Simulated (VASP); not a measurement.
# ZrC with r2SCAN + rVV10: from relaxation to properties, part 6 of 7

Wanted: the relaxed cell of ZrC and its properties. The start is a cell from a database of measured crystal structures.

VASP 6.6.1; r2SCAN with rVV10; plane waves and PAW (Zr_sv, C).

So far. Step 13 (Volume scan with r2SCAN + rVV10 (run 7)): The pressure falls from -8.42 to -12.05 GPa. The parabola predicted -11.92 GPa, +0.13 GPa off. Step 15 (Fit for r2SCAN + rVV10): The fitted volume lies +0.01 % from the relaxed one. The relaxed cell has a = 4.706 Å (conventional setting).

The database entry behind the starting cell differs from later determinations by our own check (an axis about 0.7 % long against later determinations), so it need not match the best structure at ambient conditions.

## 16. Zone-centre phonons (r2SCAN + rVV10)

This step: r2SCAN with rVV10; plane waves and PAW (Zr_sv, C) (VASP 6.6.1).

Zone-centre modes test whether the atoms sit at a minimum within this cell. IBRION = 6 takes the force constants from differences of forces between displaced cells, so the forces must be tight.

File INCAR:

```
SYSTEM = ZrC
PREC = Accurate
ENCUT = 520
EDIFF = 1E-08
NELM = 100
ISMEAR = 1
SIGMA = 0.2
LREAL = .FALSE.
ALGO = Normal
METAGGA = R2SCAN
LUSE_VDW = .TRUE.
IVDW_NL = 2
BPARAM = 11.95
CPARAM = 0.0093
LASPH = .TRUE.
NBANDS = 14
LORBIT = 11
LWAVE = .FALSE.
LCHARG = .FALSE.
KPAR = 2
IBRION = 6
NFREE = 2
POTIM = 0.015
ISIF = 2
NSW = 1
```

File POSCAR:

```
ZrC
1.0
    0.0000000000      2.3531333635      2.3531333635
    2.3531333635      0.0000000000      2.3531333635
    2.3531333635      2.3531333635      0.0000000000
Zr C
1 1
Direct
    0.5000000000      0.5000000000      0.5000000000
    0.0000000000      0.0000000000      0.0000000000
```

File KPOINTS:

```
Automatic mesh
0
Gamma
14 14 14
0 0 0
```

PAW data sets: Zr_sv and C (PBE family, release 64).

Run with:

```bash
$ mpirun -np 2 vasp_std
```

The program printed:

```text
[... set-up lines as in an earlier step ...]
 entering main loop
       N       E                     dE             d eps       ncg     rms          rms(c)
Total rVV10 correction in eV:      0.2325529    16.0595469
Total rVV10 correction in eV:      0.2325529    16.0595469
DAV:   1     0.838759416505E+02    0.83876E+02   -0.90462E+03  2912   0.119E+03
DAV:   2    -0.363999013801E+02   -0.12028E+03   -0.11312E+03  3716   0.310E+02
DAV:   3    -0.439947146843E+02   -0.75948E+01   -0.75253E+01  5174   0.628E+01
DAV:   4    -0.441061398699E+02   -0.11143E+00   -0.11119E+00  3442   0.604E+00
DAV:   5    -0.441069700819E+02   -0.83021E-03   -0.83015E-03  3792   0.512E-01    0.216E+01
Total rVV10 correction in eV:      0.2394910    16.0595469
Total rVV10 correction in eV:      0.2394910    16.0595469
DAV:   6    -0.343416539390E+02    0.97653E+01   -0.77030E+00  3784   0.264E+01    0.596E+00
Total rVV10 correction in eV:      0.2363110    16.0595469
Total rVV10 correction in eV:      0.2363110    16.0595469
DAV:   7    -0.344649831324E+02   -0.12333E+00   -0.29947E-01  3062   0.474E+00    0.423E+00
Total rVV10 correction in eV:      0.2337196    16.0595469
Total rVV10 correction in eV:      0.2337196    16.0595469
DAV:   8    -0.344916667572E+02   -0.26684E-01   -0.12029E-01  3336   0.343E+00    0.199E+00
Total rVV10 correction in eV:      0.2343985    16.0595469
Total rVV10 correction in eV:      0.2343985    16.0595469
DAV:   9    -0.344885424009E+02    0.31244E-02   -0.12596E-02  3542   0.112E+00    0.617E-01
Total rVV10 correction in eV:      0.2349516    16.0595469
Total rVV10 correction in eV:      0.2349516    16.0595469
DAV:  10    -0.344885450483E+02   -0.26474E-05   -0.15269E-03  3648   0.423E-01    0.164E-01
Total rVV10 correction in eV:      0.2352851    16.0595469
Total rVV10 correction in eV:      0.2352851    16.0595469
DAV:  11    -0.344886022566E+02   -0.57208E-04   -0.33112E-04  4156   0.173E-01    0.411E-02
Total rVV10 correction in eV:      0.2353010    16.0595469
Total rVV10 correction in eV:      0.2353010    16.0595469
DAV:  12    -0.344885932079E+02    0.90487E-05   -0.11046E-05  3360   0.390E-02    0.252E-02
Total rVV10 correction in eV:      0.2353137    16.0595469
Total rVV10 correction in eV:      0.2353137    16.0595469
DAV:  13    -0.344885918800E+02    0.13280E-05   -0.62062E-06  3630   0.265E-02    0.373E-03
Total rVV10 correction in eV:      0.2353130    16.0595469
Total rVV10 correction in eV:      0.2353130    16.0595469
DAV:  14    -0.344885921337E+02   -0.25371E-06   -0.33034E-07  3828   0.514E-03    0.153E-03
Total rVV10 correction in eV:      0.2353151    16.0595469
Total rVV10 correction in eV:      0.2353151    16.0595469
DAV:  15    -0.344885922094E+02   -0.75714E-07   -0.39281E-08  3350   0.195E-03    0.507E-04
Total rVV10 correction in eV:      0.2353144    16.0595469
Total rVV10 correction in eV:      0.2353144    16.0595469
DAV:  16    -0.344885921639E+02    0.45497E-07   -0.23059E-09  1738   0.521E-04    0.300E-04
Total rVV10 correction in eV:      0.2353143    16.0595469
Total rVV10 correction in eV:      0.2353143    16.0595469
DAV:  17    -0.344885921744E+02   -0.10557E-07   -0.12507E-09  1546   0.473E-04    0.283E-05
Total rVV10 correction in eV:      0.2353143    16.0595469
Total rVV10 correction in eV:      0.2353143    16.0595469
DAV:  18    -0.344885921611E+02    0.13364E-07   -0.13126E-10  1522   0.146E-04    0.637E-06
Total rVV10 correction in eV:      0.2353143    16.0595469
Total rVV10 correction in eV:      0.2353143    16.0595469
DAV:  19    -0.344885921621E+02   -0.99476E-09   -0.30991E-11  1510   0.585E-05
Total rVV10 correction in eV:      0.2353143    16.0595469
Total rVV10 correction in eV:      0.2353143    16.0595469
Total rVV10 correction in eV:      0.2353143    16.0595469
Total rVV10 correction in eV:      0.2353143    16.0595469
   1 F= -.34488592E+02 E0= -.34488647E+02  d E =0.165473E-03
 Found     2 degrees of freedom:
 Finite differences POTIM= 0.01500 DOF=   2
 bond charge predicted
       N       E                     dE             d eps       ncg     rms          rms(c)
Total rVV10 correction in eV:      0.2353334    16.0595469
Total rVV10 correction in eV:      0.2353334    16.0595469
DAV:   1    -0.344795408731E+02    0.90513E-02   -0.51576E-01  6862   0.959E+00    0.882E-02
Total rVV10 correction in eV:      0.2353331    16.0595469
Total rVV10 correction in eV:      0.2353331    16.0595469
DAV:   2    -0.344877011075E+02   -0.81602E-02   -0.18858E-02  7756   0.140E+00    0.574E-02
Total rVV10 correction in eV:      0.2353287    16.0595469
Total rVV10 correction in eV:      0.2353287    16.0595469
DAV:   3    -0.344878028366E+02   -0.10173E-03   -0.14731E-04  8194   0.132E-01    0.325E-02
Total rVV10 correction in eV:      0.2353268    16.0595469
Total rVV10 correction in eV:      0.2353268    16.0595469
DAV:   4    -0.344878301271E+02   -0.27291E-04   -0.25223E-05  8284   0.541E-02    0.487E-03
Total rVV10 correction in eV:      0.2353264    16.0595469
Total rVV10 correction in eV:      0.2353264    16.0595469
DAV:   5    -0.344878309609E+02   -0.83376E-06   -0.13801E-06  8374   0.120E-02    0.154E-03
Total rVV10 correction in eV:      0.2353267    16.0595469
Total rVV10 correction in eV:      0.2353267    16.0595469
DAV:   6    -0.344878310296E+02   -0.68688E-07   -0.12315E-07  8820   0.343E-03    0.500E-04
Total rVV10 correction in eV:      0.2353267    16.0595469
Total rVV10 correction in eV:      0.2353267    16.0595469
DAV:   7    -0.344878310292E+02    0.36994E-09   -0.11771E-08  5816   0.979E-04
Total rVV10 correction in eV:      0.2353267    16.0595469
Total rVV10 correction in eV:      0.2353267    16.0595469
Total rVV10 correction in eV:      0.2353267    16.0595469
Total rVV10 correction in eV:      0.2353267    16.0595469
   2 F= -.34487831E+02 E0= -.34487876E+02  d E =0.134002E-03
[...]
3 F= -.34487831E+02 E0= -.34487876E+02  d E =0.134000E-03
[...]
4 F= -.34487831E+02 E0= -.34487875E+02  d E =0.134004E-03
 Finite differences progress:
  Degree of freedom:   2/  2
  Displacement:        1/  2
  Total:               3/  4
 bond charge predicted
       N       E                     dE             d eps       ncg     rms          rms(c)
Total rVV10 correction in eV:      0.2353048    16.0595469
Total rVV10 correction in eV:      0.2353048    16.0595469
DAV:   1    -0.344885298530E+02   -0.69922E-03   -0.13870E+00  6832   0.701E+00    0.181E-01
Total rVV10 correction in eV:      0.2353028    16.0595469
Total rVV10 correction in eV:      0.2353028    16.0595469
DAV:   2    -0.344880608364E+02    0.46902E-03   -0.77433E-03  8840   0.649E-01    0.100E-01
Total rVV10 correction in eV:      0.2353314    16.0595469
Total rVV10 correction in eV:      0.2353314    16.0595469
DAV:   3    -0.344877949931E+02    0.26584E-03   -0.12162E-03  7528   0.296E-01    0.282E-02
Total rVV10 correction in eV:      0.2353270    16.0595469
Total rVV10 correction in eV:      0.2353270    16.0595469
DAV:   4    -0.344878226527E+02   -0.27660E-04   -0.17575E-04  8560   0.827E-02    0.256E-02
Total rVV10 correction in eV:      0.2353281    16.0595469
Total rVV10 correction in eV:      0.2353281    16.0595469
DAV:   5    -0.344878282729E+02   -0.56202E-05   -0.39674E-06  7910   0.208E-02    0.147E-02
Total rVV10 correction in eV:      0.2353272    16.0595469
Total rVV10 correction in eV:      0.2353272    16.0595469
DAV:   6    -0.344878305293E+02   -0.22564E-05   -0.66524E-06  7264   0.273E-02    0.310E-03
Total rVV10 correction in eV:      0.2353270    16.0595469
Total rVV10 correction in eV:      0.2353270    16.0595469
DAV:   7    -0.344878306086E+02   -0.79235E-07   -0.53541E-07  8854   0.651E-03    0.230E-03
Total rVV10 correction in eV:      0.2353270    16.0595469
Total rVV10 correction in eV:      0.2353270    16.0595469
DAV:   8    -0.344878306478E+02   -0.39205E-07   -0.11061E-07  7552   0.329E-03    0.103E-03
Total rVV10 correction in eV:      0.2353268    16.0595469
Total rVV10 correction in eV:      0.2353268    16.0595469
DAV:   9    -0.344878306476E+02    0.20009E-09   -0.73022E-09  4298   0.915E-04
Total rVV10 correction in eV:      0.2353266    16.0595469
Total rVV10 correction in eV:      0.2353266    16.0595469
Total rVV10 correction in eV:      0.2353267    16.0595469
Total rVV10 correction in eV:      0.2353267    16.0595469
   5 F= -.34487831E+02 E0= -.34487875E+02  d E =0.134009E-03
 Finite differences progress:
  Degree of freedom:   2/  2
  Displacement:        2/  2
  Total:               4/  4
```

The job ended after 12 min (2 MPI ranks of AMD EPYC 7R43, shared host; peak memory 0.73 GiB; 25 min of CPU time).

OUTCAR, selected parts (step 16):

```text
   k-points           NKPTS =    104   k-points in BZ     NKDIM =    104   number of bands    NBANDS=     14

   NELECT =      16.0000    total number of electrons

 E-fermi :   9.6033

 k-point     1 :       0.0000    0.0000    0.0000
  band No.  band energies     occupation
      1     -40.2151      2.00000
      2     -17.2222      2.00000
      3     -17.2222      2.00000
      4     -17.2221      2.00000
      5      -2.4353      2.00000
      6      10.4979     -0.00000
      7      10.4979     -0.00000
      8      10.5120     -0.00000
      9      10.9038     -0.00000
     10      10.9257     -0.00000
    ...

  Total        0.0005086     -0.0103794     -0.0103794     -0.0000000      0.0000000      0.0000000
  in kB        0.0312678     -0.6381329     -0.6381329     -0.0000000      0.0000000      0.0000000
  external PRESSURE =      -0.4149993 kB  Pullay stress =       0.0000000 kB

 POSITION                                       TOTAL-FORCE (eV/Angst)
 -----------------------------------------------------------------------------------
      2.35313      2.35313      2.35313        -0.101270      0.000000      0.000000
     -0.01500      0.00000      0.00000         0.101270      0.000000      0.000000
 -----------------------------------------------------------------------------------
    total drift:                                0.000002      0.000000      0.000000

  FREE ENERGIE OF THE ION-ELECTRON SYSTEM (eV)
  ---------------------------------------------------
  free  energy   TOTEN  =       -34.4878306476 eV

  energy  without entropy=      -34.4879646562  energy(sigma->0) =      -34.48787532

 Eigenvectors and eigenvalues of the dynamical matrix
 ----------------------------------------------------

   1 f  =   12.464447 THz    78.316431 2PiTHz  415.769202 cm-1    51.548788 meV
             X         Y         Z           dx          dy          dz
      2.353133  2.353133  2.353133     0.341276    0.000000   -0.000000
      0.000000  0.000000  0.000000    -0.939963    0.000000   -0.000000

   2 f  =   12.464447 THz    78.316431 2PiTHz  415.769202 cm-1    51.548788 meV
             X         Y         Z           dx          dy          dz
      2.353133  2.353133  2.353133     0.000000    0.341276   -0.000000
      0.000000  0.000000  0.000000     0.000000   -0.939963   -0.000000

   3 f  =   12.464447 THz    78.316431 2PiTHz  415.769202 cm-1    51.548788 meV
             X         Y         Z           dx          dy          dz
      2.353133  2.353133  2.353133     0.000000    0.000000   -0.341276
      0.000000  0.000000  0.000000     0.000000    0.000000    0.939963

   4 f/i=    0.002389 THz     0.015009 2PiTHz    0.079678 cm-1     0.009879 meV
             X         Y         Z           dx          dy          dz
      2.353133  2.353133  2.353133     0.187927   -0.868777   -0.305680
      0.000000  0.000000  0.000000     0.068231   -0.315430   -0.110984

   5 f/i=    0.002389 THz     0.015009 2PiTHz    0.079678 cm-1     0.009879 meV
             X         Y         Z           dx          dy          dz
      2.353133  2.353133  2.353133     0.397483   -0.204919    0.826768
      0.000000  0.000000  0.000000     0.144316   -0.074401    0.300178

   6 f/i=    0.002389 THz     0.015009 2PiTHz    0.079678 cm-1     0.009879 meV
             X         Y         Z           dx          dy          dz
      2.353133  2.353133  2.353133     0.830796    0.294559   -0.326411
      0.000000  0.000000  0.000000     0.301640    0.106947   -0.118511

 ELASTIC MODULI CONTR FROM IONIC RELAXATION (kBar)
 Direction    XX          YY          ZZ          XY          YZ          ZX
 --------------------------------------------------------------------------------
 XX           0.0000      0.0000      0.0000      0.0000      0.0000      0.0000
 YY           0.0000      0.0000      0.0000      0.0000      0.0000      0.0000
 ZZ           0.0000      0.0000      0.0000      0.0000      0.0000      0.0000
 XY           0.0000      0.0000      0.0000      0.0000      0.0000      0.0000
 YZ           0.0000      0.0000      0.0000      0.0000      0.0000      0.0000
 ZX           0.0000      0.0000      0.0000      0.0000      0.0000      0.0000
 --------------------------------------------------------------------------------

[... 7 parts as in an earlier step ...]

[... 9 further parts left out ...]
```

The last energy, forces, stress and levels in OUTCAR belong to the last displaced cell, not to the cell of POSCAR.

This step gave:

| Property | Result |
| --- | --- |
| irreducible k-points | 104 |
| pressure of the cell | -0.05875 GPa |
| largest force of the cell | 0 eV/Å |

Modes at Γ, with each element's share of the kinetic energy:

```
mode  frequency (cm⁻¹)  symmetry  Zr %  C %
   1              -0.1  acoustic    88   12
   2              -0.1  acoustic    88   12
   3              -0.1  acoustic    88   12
   4             415.8       T1u    12   88
   5             415.8       T1u    12   88
   6             415.8       T1u    12   88
```

Displacements in mode 4 (415.8 cm⁻¹), the largest set to 1:
```
Zr1  0.00  0.00 -0.13
C2   0.00  0.00  1.00
```

The three acoustic modes lie within 0.1 cm⁻¹ of zero, and all others are real. By the characters of their eigenvectors the optical modes sort into (cm⁻¹) infrared active: T1u 416.

[end of part 6 of 7]

[Lines on the potential files, build, host, timing and source positions are cut from VASP's logs without a mark.]

[Logs are printed without paths, hosts, clocks, repeated set-up lines and the standing remarks that a program may print on its own settings, such as how far it seeks lower states.]

[Hosts, paths, dates, database ids (printed as entryN), source tags and the programs' standing remarks are cut or masked in the printed files.]

[A measured line is paired with the nearest computed mode of its activity, which favours agreement.]
